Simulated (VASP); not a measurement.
# SiC (F-43m) in VASP: a series of runs

The runs below take SiC through G0W0 quasiparticle levels, with PBE.

All numbers are computed with VASP 6.6.1; they aren't measurements. Logs are shortened: lines on timing, memory, paths and dates and some standing lists are left out, and cuts for length are marked.

## (1) The cell of the first run

Symmetry: F-43m, No. 216, cubic system. The conventional cell has a = 4.358 Å, b = 4.358 Å, c = 4.358 Å, α = 90.00°, β = 90.00°, γ = 90.00°. Within 2.5 Å of Si (site symmetry -43m) lie 4 C at 1.89 Å. C (site symmetry -43m) has 4 Si at 1.89 Å within 2.5 Å.

## (2) G0W0 quasiparticle levels, PBE

POSCAR reads:

```
SiC
1.0
    0.0000000000      2.1790000000      2.1790000000
    2.1790000000      0.0000000000      2.1790000000
    2.1790000000      2.1790000000      0.0000000000
Si C
1 1
Direct
    0.0000000000      0.0000000000      0.0000000000
    0.2500000000      0.2500000000      0.2500000000
```

INCAR.step1 reads:

```
ALGO = Normal
EDIFF = 1E-8
ENCUT = 500
GGA = PE
ISMEAR = 0
LASPH = T
LCHARG = F
LREAL = F
LWAVE = T
NELM = 100
PREC = Accurate
SIGMA = 0.01
```

INCAR.step2 reads:

```
ALGO = Exact
EDIFF = 1E-8
ENCUT = 500
GGA = PE
ISMEAR = 0
ISTART = 1
LASPH = T
LCHARG = F
LOPTICS = T
LREAL = F
LWAVE = T
NBANDS = 1144
NELM = 1
PREC = Accurate
SIGMA = 0.01
```

INCAR.step3 reads:

```
ALGO = EVGW0
EDIFF = 1E-8
ENCUT = 500
ENCUTGW = 200
GGA = PE
ISMEAR = 0
ISTART = 1
LASPH = T
LCHARG = F
LREAL = F
LWAVE = F
NBANDS = 1144
NBANDSGW = 12
NELMGW = 1
NOMEGA = 48
PREC = Accurate
PRECFOCK = Fast
SIGMA = 0.01
```

KPOINTS reads:

```
k-points
0
Gamma
  2 2 2
```

Potentials or basis: VASP PAW PBE potentials, release 64 (Si_GW, C_GW).

Command:

```
cat potpaw_PBE.64/Si_GW/POTCAR potpaw_PBE.64/C_GW/POTCAR > POTCAR
cp INCAR.step1 INCAR
mpirun -np 1 vasp_std > vasp.out
cp INCAR.step2 INCAR
mpirun -np 1 vasp_std > vasp.out
cp INCAR.step3 INCAR
mpirun -np 1 vasp_std > vasp.out
```

OUTCAR:

```text
EDIFF = 1E-8
   ENCUT = 500
   ENCUTGW = 200
   GGA = PE
   ISMEAR = 0
   ISTART = 1
   LASPH = T
   LREAL = F
   NELMGW = 1
   PREC = Accurate
   PRECFOCK = Fast

 ion  position               nearest neighbor table
   1  0.000  0.000  0.000-   2 1.89   2 1.89   2 1.89   2 1.89
   2  0.250  0.250  0.250-   1 1.89   1 1.89   1 1.89   1 1.89

  LATTYP: Found a face centered cubic cell.
 ALAT       =     4.3580000000

  Lattice vectors:

 A1 = (   0.0000000000,   2.1790000000,   2.1790000000)
 A2 = (   2.1790000000,   0.0000000000,   2.1790000000)
 A3 = (   2.1790000000,   2.1790000000,   0.0000000000)

Analysis of symmetry for initial positions (statically):
=====================================================================
 Subroutine PRICEL returns:
 Original cell was already a primitive cell.

 Routine SETGRP: Setting up the symmetry group for a
 face centered cubic supercell.

 Subroutine GETGRP returns: Found 24 space group operations
 (whereof 24 operations were pure point group operations)
 out of a pool of 48 trial point group operations.

The static configuration has the point symmetry T_d .

Analysis of symmetry for dynamics (positions and initial velocities):
=====================================================================
 Subroutine PRICEL returns:
 Original cell was already a primitive cell.

 Routine SETGRP: Setting up the symmetry group for a
 face centered cubic supercell.

 Subroutine GETGRP returns: Found 24 space group operations
 (whereof 24 operations were pure point group operations)
 out of a pool of 48 trial point group operations.

The dynamic configuration has the point symmetry T_d .

 Subroutine INISYM returns: Found 24 space group operations
 (whereof 24 operations are pure point group operations),
 and found     1 'primitive' translations

----------------------------------------------------------------------------------------

                                     Primitive cell

  volume of cell :      20.6920

  direct lattice vectors                    reciprocal lattice vectors
     0.000000000  2.179000000  2.179000000    -0.229463056  0.229463056  0.229463056
     2.179000000  0.000000000  2.179000000     0.229463056 -0.229463056  0.229463056
     2.179000000  2.179000000  0.000000000     0.229463056  0.229463056 -0.229463056

  length of vectors
     3.081571352  3.081571352  3.081571352     0.397441672  0.397441672  0.397441672

  position of ions in fractional coordinates (direct lattice)
     0.000000000  0.000000000  0.000000000
     0.250000000  0.250000000  0.250000000

  ion indices of the primitive-cell ions
   primitive index   ion index
                 1           1
                 2           2

----------------------------------------------------------------------------------------

 KPOINTS: k-points

Automatic generation of k-mesh.
 Grid dimensions read from file:
 generate k-points for:    2    2    2

 Generating k-lattice:

  Cartesian coordinates                     Fractional coordinates (reciprocal lattice)
    -0.114731528  0.114731528  0.114731528     0.500000000  0.000000000  0.000000000
     0.114731528 -0.114731528  0.114731528     0.000000000  0.500000000  0.000000000
     0.114731528  0.114731528 -0.114731528     0.000000000  0.000000000  0.500000000

  Length of vectors
     0.198720836  0.198720836  0.198720836

  Shift w.r.t. Gamma in fractional coordinates (k-lattice)
     0.000000000  0.000000000  0.000000000

 Subroutine IBZKPT returns following result:
 ===========================================

 Found      3 irreducible k-points:

 Following reciprocal coordinates:
            Coordinates               Weight
  0.000000  0.000000  0.000000      1.000000
  0.500000  0.000000  0.000000      4.000000
  0.500000  0.500000  0.000000      3.000000
   k-points           NKPTS =      3   k-points in BZ     NKDIM =      8   number of bands    NBANDS=   1144
   number of dos      NEDOS =    301   number of ions     NIONS =      2
   total plane-waves  NPLWV =  13824
   dimension x,y,z NGX =    24 NGY =   24 NGZ =   24
   dimension x,y,z NGXF=    48 NGYF=   48 NGZF=   48
   ions per type =               1   1
   NGX,Y,Z   is equivalent  to a cutoff of  12.95, 12.95, 12.95 a.u.
   NGXF,Y,Z  is equivalent  to a cutoff of  25.90, 25.90, 25.90 a.u.
 SYSTEM =  unknown system
   PREC   = accura    normal or accurate (medium, high low for compatibility)
   ISTART =      1    job   : 0-new  1-cont  2-samecut
   ICHARG =      0    charge: 1-file 2-atom 10-const
   ISPIN  =      1    spin polarized calculation?
   LNONCOLLINEAR =      F non collinear calculations
   LSORBIT =      F    spin-orbit coupling
   LASPH  =      T    aspherical Exc in radial PAW
   ENCUT  =  500.0 eV  36.75 Ry    6.06 a.u.   5.62  5.62  5.62*2*pi/ulx,y,z
   NELM   =     60;   NELMIN=  2; NELMDL=  0     # of ELM steps
   EDIFF  = 0.1E-07   stopping-criterion for ELM
   LREAL  =      F    real-space projection
   EDIFFG = 0.1E-06   stopping-criterion for IOM
   NSW    =      0    number of steps for IOM
   IBRION =     -1    ionic relax: 0-MD 1-quasi-New 2-CG
   NFREE  =      0    steps in history (QN), initial steepest desc. (CG)
   ISIF   =      0    stress and relaxation
   ISYM   =      3    0-nonsym 1-usesym 2-fastsym
   POTIM  = 0.5000    time-step for ionic-motion
   TEBEG  =    0.0;   TEEND  =   0.0 temperature during run
   PSTRESS=    0.0 pullay stress
   NELECT =       8.0000    total number of electrons
   NUPDOWN=      -1.0000    fix difference up-down
   EMIN   =  10.00;   EMAX   =-10.00  energy-range for DOS
   EFERMI =   0.00;   METHOD = LEGACY
   ISMEAR =     0;   SIGMA  =   0.01  broadening in eV -4-tet -1-fermi 0-gaus
   EFERMI_NEDOS =   21; number of points for ismear=-14 and -15
   IALGO  =     38    algorithm
   IMIX   =      4    mixing-type and parameters
     AMIX     =   0.40;   BMIX     =  1.00
     AMIX_MAG =   1.60;   BMIX_MAG =  1.00
  volume/ion in A,a.u.               =      10.35        69.82
  Fermi-wavevector in a.u.,A,eV,Ry     =   1.192626  2.253736 19.352338  1.422357
  Thomas-Fermi vector in A             =   2.328660
   LORBIT       =      0    0 simple, 1 ext, 2 COOP (PROOUT), +10 PAW based schemes
   GGA     = PE    functional components
   LHFCALC =     T    Hartree Fock is set to
   PRECFOCK=fast      Normal, Fast or Accurate (Low or Medium for compatibility)
   ENCUT4O =  -1.0   cutoff for four orbital integrals eV
   NKREDX  =     1    reduce k-point grid by
   NKREDY  =     1    reduce k-point grid by
   NKREDZ  =     1    reduce k-point grid by
   AEXX    =    1.0000 exact exchange contribution
   HFSCREEN=    0.0000 screening length (either q_TF or 0.3 A-1)
   HFSCREENC=   0.0000 screening length for correlation (either q_TF or 0.3 A-1)
   ENCUTFOCK=  -1.0 apply spherical cutoff to Coloumb kernel
   IVDW    =     0    specifies the selected vdW correction
   LEPSILON=     F    determine dielectric tensor
   LRPA    =     F    only Hartree local field effects (RPA)
   LRPAFORCE           =     F    calculate RPA forces
   ENCUTGW             = 200.0    cutoff for response function in eV
   ENCUTGWSOFT         = 160.0    soft cutoff for Coulomb kernel in GW response function in eV
   ENCUTLF             =  -1.0    cutoff for local field effects
   NELMGW              =     1    number of iterations in solving QP/BSE equation
   NELMHF              =     1    number of iterations in the inner HF iteration
   NKREDLFX            =     1    NKREDLFY  =   1   NKREDLFZ  =   1
 non-spin polarized calculation
 Gauss-broadening in eV      SIGMA  =   0.01
  energy-cutoff  :      500.00
  volume of cell :       20.69
 maximum number of plane-waves:       544
 NGX is ok and might be reduce to    24
  NGX = 14; NGY = 14; NGZ = 14
   NGX = 11   NGY = 11   NGZ = 11
 maximum number of plane-waves:       138

 QP shifts <psi_nk| G(iteration)W_0 |psi_nk>: iteration 1
 for sc-GW calculations column KS-energies equals QP-energies in previous step
 and V_xc(KS)=  KS-energies - (<T + V_ion + V_H > + <T+V_H+V_ion>^1  + <V_x>^1)

 k-point   1 :       0.0000    0.0000    0.0000
  band No.  KS-energies  QP-energies   sigma(KS)   V_xc(KS)     V^pw_x(r,r')   Z            occupation Imag(sigma)

      1      -7.3380      -8.7659     -14.7014     -12.6184     -21.3543       0.6855       2.0000       0.9770
      2       8.3135       7.4783     -15.8995     -14.8289     -18.8161       0.7801       2.0000       0.1291
      3       8.3135       7.4783     -15.8995     -14.8289     -18.8161       0.7801       2.0000       0.1291
      4       8.3135       7.4783     -15.8995     -14.8289     -18.8161       0.7801       2.0000       0.1291
      5      14.4716      14.6489     -12.8380     -13.0634      -6.3706       0.7870       0.0000      -0.1857
      6      15.1513      15.3721     -11.1586     -11.4411      -5.0772       0.7814       0.0000      -0.1253
      7      15.1513      15.3721     -11.1586     -11.4411      -5.0772       0.7814       0.0000      -0.1253
      8      15.1513      15.3721     -11.1586     -11.4411      -5.0772       0.7814       0.0000      -0.1253
      9      22.3472      22.6779     -10.9793     -11.3701      -4.3303       0.8461       0.0000      -0.1654
     10      22.3472      22.6779     -10.9793     -11.3701      -4.3303       0.8461       0.0000      -0.1654
     11      24.3769      24.1840      -9.7434      -9.5153      -2.5991       0.8458       0.0000      -0.6490
     12      25.1518      25.0448     -10.1621     -10.0281      -2.7489       0.7980       0.0000      -0.6932

 k-point   2 :       0.5000    0.0000    0.0000
  band No.  KS-energies  QP-energies   sigma(KS)   V_xc(KS)     V^pw_x(r,r')   Z            occupation Imag(sigma)

      1      -3.6651      -5.1870     -15.7479     -13.7288     -21.4486       0.7538       2.0000       0.9636
      2      -0.5401      -1.7062     -13.3974     -11.8950     -17.5133       0.7762       2.0000       0.2956
      3       7.1998       6.2868     -15.5752     -14.4169     -18.6216       0.7882       2.0000       0.1276
      4       7.1998       6.2868     -15.5752     -14.4169     -18.6216       0.7882       2.0000       0.1276
      5      13.4657      13.5524     -12.0276     -12.1365      -5.9560       0.7969       0.0000      -0.1059
      6      15.0726      15.1823     -10.8080     -10.9435      -4.7408       0.8097       0.0000      -0.1353
      7      15.0726      15.1823     -10.8080     -10.9435      -4.7408       0.8097       0.0000      -0.1353
      8      18.1838      18.0734     -11.5409     -11.3930      -4.6597       0.7464       0.0000      -0.2728
      9      24.3522      24.4856     -11.3251     -11.4937      -4.0658       0.7909       0.0000      -0.5390
     10      25.1414      25.4845     -11.0366     -11.4696      -3.5104       0.7923       0.0000      -0.7040
     11      25.1414      25.4845     -11.0366     -11.4696      -3.5104       0.7923       0.0000      -0.7040
     12      28.2771      28.6694     -11.6966     -12.1846      -4.3722       0.8039       0.0000      -0.5226

 k-point   3 :       0.5000    0.5000    0.0000
  band No.  KS-energies  QP-energies   sigma(KS)   V_xc(KS)     V^pw_x(r,r')   Z            occupation Imag(sigma)

      1      -2.1456      -3.5921     -16.0022     -14.2374     -21.5509       0.8197       2.0000       1.0829
      2       0.2166      -0.9209     -13.8997     -12.4200     -18.0020       0.7687       2.0000       0.2213
      3       4.9554       3.9391     -14.7513     -13.4480     -18.0643       0.7798       2.0000       0.1309
      4       4.9554       3.9391     -14.7513     -13.4480     -18.0643       0.7798       2.0000       0.1309
      5       9.2508       9.0550     -10.5312     -10.2857      -5.0882       0.7978       0.0000      -0.0832
      6      12.2235      12.1755     -10.6810     -10.6224      -5.0161       0.8188       0.0000      -0.0943
      7      22.1307      22.4743     -12.3692     -12.8135      -4.7278       0.7735       0.0000      -0.5060
      8      22.1307      22.4743     -12.3692     -12.8135      -4.7278       0.7735       0.0000      -0.5060
      9      23.1815      23.7437     -13.4390     -14.1375      -6.0009       0.8049       0.0000      -0.4892
     10      27.8744      28.2079     -10.6685     -11.0979      -2.8467       0.7765       0.0000      -0.7796
     11      30.1164      30.6076     -12.1651     -12.7827      -4.6705       0.7953       0.0000      -0.4890
     12      30.1164      30.6076     -12.1651     -12.7827      -4.6705       0.7953       0.0000      -0.4890
```

Wall time 29 s (1 thread of Intel Xeon Platinum 8259CL at 2.50GHz (Skylake/Cascade Lake), shared host); peak memory 0.29 GiB.

What came out:

| Item | Value |
| --- | --- |
| Quasiparticle gap | 1.58 eV |
| Least direct quasiparticle gap | 5.12 eV |
| Band gap of the starting levels on the mesh | 0.94 eV |
| Least direct gap of the starting levels on the mesh | 4.30 eV |

Caveat: the k points lie up to 1.25 Å⁻¹ apart, too coarse for converged energies, forces and pressures; screening cutoff and mesh are small and nothing is extrapolated, so the quasiparticle values aren't converged.

(Part 1 of 3 ends here.)

A second look at the settings:

There is a warning in the output of the VASP run above:

```
Automatic setting of frequency mesh for GW failed. Frequency mesh
properly not suitable for determining QP energies. Consider
increasing number of kpoints.
```

The frequency grid, with NOMEGA = 48 and OMEGAMAX left to VASP, is too coarse for a Kohn–Sham gap of 0.94 eV. The warning speaks of k-points, but it appears when OMEGAMAX/NOMEGA is more than about half the Kohn–Sham gap, and a denser frequency grid ends it on the same k mesh.

The run was repeated with these lines in the INCAR, and nothing else changed:

```
NOMEGA = 96
OMEGAMAX = 30
```

The warning no longer appears. A third run, with NOMEGA = 192, tests whether that is enough.

|  | first run | second run | third run |
| --- | --- | --- | --- |
| quasiparticle gap (eV) | 1.58 | 1.54 | 1.57 |
| least direct quasiparticle gap (eV) | 5.12 | 5.07 | 5.10 |

Here the coarse grid did little harm: the three values of the gap lie within 0.04 eV, and those of the direct gap within 0.05 eV. That could only be known by checking. The k mesh, the bands and the response cutoff are unchanged, so this says nothing about their convergence.

All runs used VASP 6.6.1, the later ones in a build with local bug fixes that don't change this comparison. The second took 19 s on one core of an Intel Xeon 6975P-C, on a shared host.
